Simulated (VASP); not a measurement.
# MnIr (P4/mmm) in VASP: elastic constants with LDA

Aim: the elastic constants of MnIr with LDA.

Program: VASP 6.6.1. These are calculated values, not measurements. Logs are shortened: lines on timing, memory, paths and dates and some standing lists are left out, and cuts for length are marked.

**1. The cell of the first run**

Symmetry: P4/mmm, No. 123, tetragonal system. Conventional cell: a = 2.600 Å, b = 2.600 Å, c = 3.573 Å, α = 90.00°, β = 90.00°, γ = 90.00°. Mn (site symmetry 4/mmm) has 8 Ir at 2.56 Å and 4 Mn at 2.60 Å within 3.4 Å. Within 3.4 Å of Ir (site symmetry 4/mmm) lie 8 Mn at 2.56 Å and 4 Ir at 2.60 Å.

**2. Elastic constants, LDA**

Input file INCAR:

```
SYSTEM = MnIr
PREC = Accurate
ENCUT = 600
EDIFF = 1E-8
ISMEAR = -1
SIGMA = 0.15
LREAL = .FALSE.
LASPH = .TRUE.
NELM = 80
ALGO = Fast
ISIF = 3
LWAVE = .FALSE.
LCHARG = .FALSE.
GGA = CA
IBRION = 6
NFREE = 2
POTIM = 0.015
NSW = 1
KPAR = 4
```

Input file KPOINTS:

```
Automatic mesh
0
G
  16 16 12
  0 0 0
```

Input file POSCAR:

```
MnIr
1.0
    2.6003141454      0.0000000000      0.0000000000
    0.0000000000      2.6003141454      0.0000000000
    0.0000000000      0.0000000000      3.5725673479
Mn Ir
1 1
Direct
    0.5000000000      0.5000000000      0.5000000000
    0.0000000000      0.0000000000      0.0000000000
```

Potentials or basis: VASP PAW LDA potentials, release 64 (Mn_pv, Ir).

Run with:

```bash
> cat potpaw_LDA.64/Mn_pv/POTCAR potpaw_LDA.64/Ir/POTCAR > POTCAR
> mpirun -np 4 vasp_std > vasp.out
```

OUTCAR:

```text
SYSTEM = MnIr
   PREC = Accurate
   ENCUT = 600
   EDIFF = 1E-8
   ISMEAR = -1
   LREAL = .FALSE.
   LASPH = .TRUE.
   NELM = 80
   ISIF = 3
   GGA = CA
   IBRION = 6
   NFREE = 2
   POTIM = 0.015
   NSW = 1

 ion  position               nearest neighbor table
   1  0.500  0.500  0.500-   2 2.56   2 2.56   2 2.56   2 2.56   2 2.56   2 2.56   2 2.56   2 2.56

   2  0.000  0.000  0.000-   1 2.56   1 2.56   1 2.56   1 2.56   1 2.56   1 2.56   1 2.56   1 2.56

  LATTYP: Found a simple tetragonal cell.
 ALAT       =     2.6003141454
 C/A-ratio  =     1.3738983631

  Lattice vectors:

 A1 = (   2.6003141454,   0.0000000000,   0.0000000000)
 A2 = (   0.0000000000,   2.6003141454,   0.0000000000)
 A3 = (   0.0000000000,   0.0000000000,   3.5725673479)

Analysis of symmetry for initial positions (statically):
=====================================================================
 Subroutine PRICEL returns:
 Original cell was already a primitive cell.

 Routine SETGRP: Setting up the symmetry group for a
 simple tetragonal supercell.

 Subroutine GETGRP returns: Found 16 space group operations
 (whereof 16 operations were pure point group operations)
 out of a pool of 16 trial point group operations.

The static configuration has the point symmetry D_4h.

Analysis of symmetry for dynamics (positions and initial velocities):
=====================================================================
 Subroutine PRICEL returns:
 Original cell was already a primitive cell.

 Routine SETGRP: Setting up the symmetry group for a
 simple tetragonal supercell.

 Subroutine GETGRP returns: Found 16 space group operations
 (whereof 16 operations were pure point group operations)
 out of a pool of 16 trial point group operations.

The dynamic configuration has the point symmetry D_4h.

 Subroutine INISYM returns: Found 16 space group operations
 (whereof 16 operations are pure point group operations),
 and found     1 'primitive' translations

----------------------------------------------------------------------------------------

                                     Primitive cell

  volume of cell :      24.1564

  direct lattice vectors                    reciprocal lattice vectors
     2.600314145  0.000000000  0.000000000     0.384568919  0.000000000  0.000000000
     0.000000000  2.600314145  0.000000000     0.000000000  0.384568919  0.000000000
     0.000000000  0.000000000  3.572567348     0.000000000  0.000000000  0.279910748

  length of vectors
     2.600314145  2.600314145  3.572567348     0.384568919  0.384568919  0.279910748

  position of ions in fractional coordinates (direct lattice)
     0.500000000  0.500000000  0.500000000
     0.000000000  0.000000000  0.000000000

  ion indices of the primitive-cell ions
   primitive index   ion index
                 1           1
                 2           2

----------------------------------------------------------------------------------------

 KPOINTS: Automatic mesh

Automatic generation of k-mesh.
 Grid dimensions read from file:
 generate k-points for:   16   16   12

 Generating k-lattice:

  Cartesian coordinates                     Fractional coordinates (reciprocal lattice)
     0.024035557  0.000000000  0.000000000     0.062500000  0.000000000  0.000000000
     0.000000000  0.024035557  0.000000000     0.000000000  0.062500000  0.000000000
     0.000000000  0.000000000  0.023325896     0.000000000  0.000000000  0.083333333

  Length of vectors
     0.024035557  0.024035557  0.023325896

  Shift w.r.t. Gamma in fractional coordinates (k-lattice)
     0.000000000  0.000000000  0.000000000

 Subroutine IBZKPT returns following result:
 ===========================================

 Found    315 irreducible k-points:

 Following reciprocal coordinates:
            Coordinates               Weight
  0.000000  0.000000  0.000000      1.000000
  0.062500  0.000000  0.000000      4.000000
  0.125000  0.000000  0.000000      4.000000
[... 62 lines left out ...]
  Fermi-wavevector in a.u.,A,eV,Ry     =   1.586859  2.998729 34.261128  2.518122
  Thomas-Fermi vector in A             =   2.686106
   LORBIT       =      0    0 simple, 1 ext, 2 COOP (PROOUT), +10 PAW based schemes
   GGA     = CA    functional components
   LHFCALC =     F    Hartree Fock is set to
   AEXX    =    0.0000 exact exchange contribution
   IVDW    =     0    specifies the selected vdW correction
   LEPSILON=     F    determine dielectric tensor
   LRPA    =     F    only Hartree local field effects (RPA)
 finite differences with symmetry
 non-spin polarized calculation
 RMM-DIIS sequential band-by-band and
  energy-cutoff  :      600.00
  volume of cell :       24.16
 maximum number of plane-waves:       824
 NGX is ok and might be reduce to    24

--------------------------------------- Ionic step        1  -------------------------------------------

 number of electron      21.9999993 magnetization

 Free energy of the ion-electron system (eV)
  ---------------------------------------------------
  ext. energy  EPLUGINS =         0.00000000
  ---------------------------------------------------
  free energy    TOTEN  =       -20.80366603 eV

  energy without entropy =      -20.61210598  energy(sigma->0) =      -20.70788601

------------------------ aborting loop because EDIFF is reached ----------------------------------------

  FORCE on cell =-STRESS in cart. coord.  units (eV):
  Direction    XX          YY          ZZ          XY          YZ          ZX
  --------------------------------------------------------------------------------------
  -------------------------------------------------------------------------------------
  Total        0.2689286      0.2689286      0.2125496      0.0000000      0.0000000     -0.0000000
  in kB       17.8367409     17.8367409     14.0973908      0.0000000      0.0000000     -0.0000000
  external PRESSURE =      16.5902909 kB  Pullay stress =       0.0000000 kB
[... 89 lines left out ...]
  FREE ENERGIE OF THE ION-ELECTRON SYSTEM (eV)
  ---------------------------------------------------
  free  energy   TOTEN  =       -20.7861797478 eV

  energy  without entropy=      -20.5987821246  energy(sigma->0) =      -20.69248094

[... ionic steps 4 to 18 ...]

--------------------------------------- Ionic step       19  -------------------------------------------

 number of electron      21.9999993 magnetization

------------------------ aborting loop because EDIFF is reached ----------------------------------------
[... 67 lines left out ...]
--------------------------------------- Ionic step       21  -------------------------------------------

 number of electron      21.9999993 magnetization

 Free energy of the ion-electron system (eV)
  ---------------------------------------------------
  ext. energy  EPLUGINS =         0.00000000
  ---------------------------------------------------
  free energy    TOTEN  =       -20.80311573 eV

  energy without entropy =      -20.61171204  energy(sigma->0) =      -20.70741389

 E-fermi :  10.7415     XC(G=0): -14.4110

 val. band max:       10.7378166100   @ k =   0.1875   0.1875   0.4167
 cond. band min:      10.7422647889   @ k =   0.1250   0.0625   0.1667
 fundamental gap:      0.0044481789
 Fermi energy:        10.7415130844

 k-point     1 :       0.0000    0.0000    0.0000
  band No.  band energies     occupation
      1     -37.0211      2.00000
      2     -36.8147      2.00000
      3     -36.8147      2.00000
      4       0.5329      2.00000
      5       3.8665      2.00000
      6       3.9149      2.00000
      7       8.1088      2.00000
      8       8.1088      2.00000
      9       9.0428      1.99998
     10      10.3993      1.81465
     11      10.8507      0.65135
     12      12.2137      0.00011
     13      12.6559      0.00001
     14      12.6559      0.00001
[... 401 lines left out ...]
      2     -36.9993      2.00000
      3     -36.8312      2.00000
      4       4.8107      2.00000
      5       5.5683      2.00000
      6       5.9832      2.00000
      7       6.1092      2.00000
      8       7.4454      2.00000
      9       8.2633      2.00000
     10      10.0553      1.97959
     11      10.4584      1.73687
     12      10.9126      0.48448
     13      10.9585      0.38101
     14      13.5339      0.00000
     15      14.9392      0.00000

 [... further k-points ...]

------------------------ aborting loop because EDIFF is reached ----------------------------------------

  FORCE on cell =-STRESS in cart. coord.  units (eV):
  Direction    XX          YY          ZZ          XY          YZ          ZX
  --------------------------------------------------------------------------------------
  -------------------------------------------------------------------------------------
  Total        0.2740836      0.2740836      0.2184068      0.0000000      0.0000000     -0.0000000
  in kB       18.1786477     18.1786477     14.4858699      0.0000000      0.0000000     -0.0000000
  external PRESSURE =      16.9477218 kB  Pullay stress =       0.0000000 kB
[... 17 lines left out ...]
  FREE ENERGIE OF THE ION-ELECTRON SYSTEM (eV)
  ---------------------------------------------------
  free  energy   TOTEN  =       -20.8031157282 eV

  energy  without entropy=      -20.6117120426  energy(sigma->0) =      -20.70741389

 INTERNAL STRAIN TENSORS FROM STRAINED CELLS
 ============================================

 INTERNAL STRAIN TENSOR FOR ION    1 for displacements in x,y,z  (eV/Angst):
          X           Y           Z          XY          YZ          ZX
  --------------------------------------------------------------------------------
  x     0.00000     0.00000     0.00000     0.00000     0.00000     0.00000
  y     0.00000     0.00000     0.00000     0.00000     0.00000     0.00000
  z     0.00000     0.00000     0.00000     0.00000     0.00000     0.00000

 INTERNAL STRAIN TENSORS FROM DISPLACED ATOMS
 ============================================

 INTERNAL STRAIN TENSOR FOR ION    1 for displacements in x,y,z  (eV/Angst):
          X           Y           Z          XY          YZ          ZX
  --------------------------------------------------------------------------------
  x     0.00000     0.00000     0.00000     0.00000     0.00000     0.00000
  y     0.00000     0.00000     0.00000     0.00000     0.00000     0.00000
  z     0.00000     0.00000     0.00000     0.00000     0.00000     0.00000

 INTERNAL STRAIN TENSOR FOR ION    2 for displacements in x,y,z  (eV/Angst):
          X           Y           Z          XY          YZ          ZX
  --------------------------------------------------------------------------------
  x     0.00000     0.00000     0.00000     0.00000     0.00000     0.00000
  y     0.00000     0.00000     0.00000     0.00000     0.00000     0.00000
  z     0.00000     0.00000     0.00000     0.00000     0.00000     0.00000

 Eigenvectors and eigenvalues of the dynamical matrix
 ----------------------------------------------------

   1 f  =    5.288869 THz    33.230943 2PiTHz  176.417677 cm-1    21.872994 meV
             X         Y         Z           dx          dy          dz
      1.300157  1.300157  1.786284     0.000000    0.000000    0.881821
      0.000000  0.000000  0.000000     0.000000    0.000000   -0.471585
[... 21 lines left out ...]
   6 f/i=    0.004551 THz     0.028596 2PiTHz    0.151813 cm-1     0.018822 meV
             X         Y         Z           dx          dy          dz
      1.300157  1.300157  1.786284    -0.472250    0.000000    0.000000
      0.000000  0.000000  0.000000    -0.881465    0.000000    0.000000

--------------------------------------------------------------------------------------------------------

 ELASTIC MODULI CONTR FROM IONIC RELAXATION (kBar)
 Direction    XX          YY          ZZ          XY          YZ          ZX
 --------------------------------------------------------------------------------
 XX           0.0000      0.0000      0.0000      0.0000      0.0000      0.0000
 YY           0.0000      0.0000      0.0000      0.0000      0.0000      0.0000
 ZZ           0.0000      0.0000      0.0000      0.0000      0.0000      0.0000
 XY           0.0000      0.0000      0.0000      0.0000      0.0000      0.0000
 YZ           0.0000      0.0000      0.0000      0.0000      0.0000      0.0000
 ZX           0.0000      0.0000      0.0000      0.0000      0.0000      0.0000
 --------------------------------------------------------------------------------

 TOTAL ELASTIC MODULI (kBar)
 Direction    XX          YY          ZZ          XY          YZ          ZX
 --------------------------------------------------------------------------------
 XX        7550.4137   1246.1041   2493.1439     -0.0000     -0.0000      0.0000
 YY        1246.1041   7550.4137   2493.1439     -0.0000      0.0000     -0.0000
 ZZ        2493.1439   2493.1439   5668.1150      0.0000     -0.0000      0.0000
 XY          -0.0000     -0.0000      0.0000   1440.2406      0.0000      0.0000
 YZ          -0.0000      0.0000     -0.0000      0.0000   2767.8061      0.0000
 ZX           0.0000     -0.0000      0.0000      0.0000      0.0000   2767.8061
 --------------------------------------------------------------------------------
```

It took 23 min on 4 MPI ranks of Oxide Virtual Turin-like, shared host; peak memory 0.74 GiB.

What came out:

| Property | Result |
| --- | --- |
| Voigt bulk modulus | 371 GPa |
| Highest phonon frequency at Γ | 176 cm⁻¹ |

Phonon frequencies in cm⁻¹ (negative: imaginary):
```csv
q point,frequencies
"(0.000, 0.000, 0.000)",0 0 0 170 170 176
```

Elastic tensor in Voigt notation (GPa, in the Cartesian axes of the cell as first typed):
```
757 126 251   0   0   0
126 757 251   0   0   0
251 251 568   0   0   0
  0   0   0 277   0   0
  0   0   0   0 277   0
  0   0   0   0   0 144
```

Clamped-ion elastic tensor (GPa):
```
757 126 251   0   0   0
126 757 251   0   0   0
251 251 568   0   0   0
  0   0   0 277   0   0
  0   0   0   0 277   0
  0   0   0   0   0 144
```

Pressure term: the cell is under a pressure of 1.7 GPa, the mean of the first three numbers on OUTCAR's first "in kB" line. VASP's IBRION = 6 tables leave the pressure out of the nine constants of the upper-left block (C11, C12, …, C33). This is a convention, and it matters only for a stressed cell: the moduli and the test of stability need the slopes of stress against strain, which include it. So 1.7 GPa was added to those nine, and the others, such as C44, are unchanged. That makes C11 757 GPa in place of 755, and the Voigt bulk modulus 371 GPa in place of 369. The table in the OUTCAR excerpt is as VASP printed it.

Caveat: the cell is under stress, which shifts elastic constants; spin-orbit coupling is left out, which moves the levels of the heavy elements; the run has no spin polarisation.

Checking the settings:

The output of the VASP run above holds a warning:

```
Your highest band is occupied at some k-points! Unless you are
performing a calculation for an insulator or semiconductor, without
unoccupied bands, you have included TOO FEW BANDS!! Please increase
the parameter NBANDS in file INCAR to ensure that the highest band
is unoccupied at all k-points. It is always recommended to include
a few unoccupied bands to accelerate the convergence of
molecular-dynamics runs (even for insulators or semiconductors),
since the presence of unoccupied bands improves wavefunction
prediction and helps to suppress 'band-crossings'.
```

With 15 bands the highest one wasn't always empty. A run without an empty band can't tell whether further states should be occupied, and if they should, its results are off.

So the calculation was run again with this line in the INCAR, and nothing else changed:

```
NBANDS = 21
```

The warning no longer appears.

|  | first run | second run |
| --- | --- | --- |
| lowest mode of the calculated cell (cm⁻¹) | 0 | 0 |
| highest mode of the calculated cell (cm⁻¹) | 176 | 176 |

Here the values hardly move, which could only be known by checking.

Both runs used VASP 6.6.1, the later one in a build with local bug fixes. The second took 29 min on one core of an Intel Xeon 6975P-C, on a shared host.
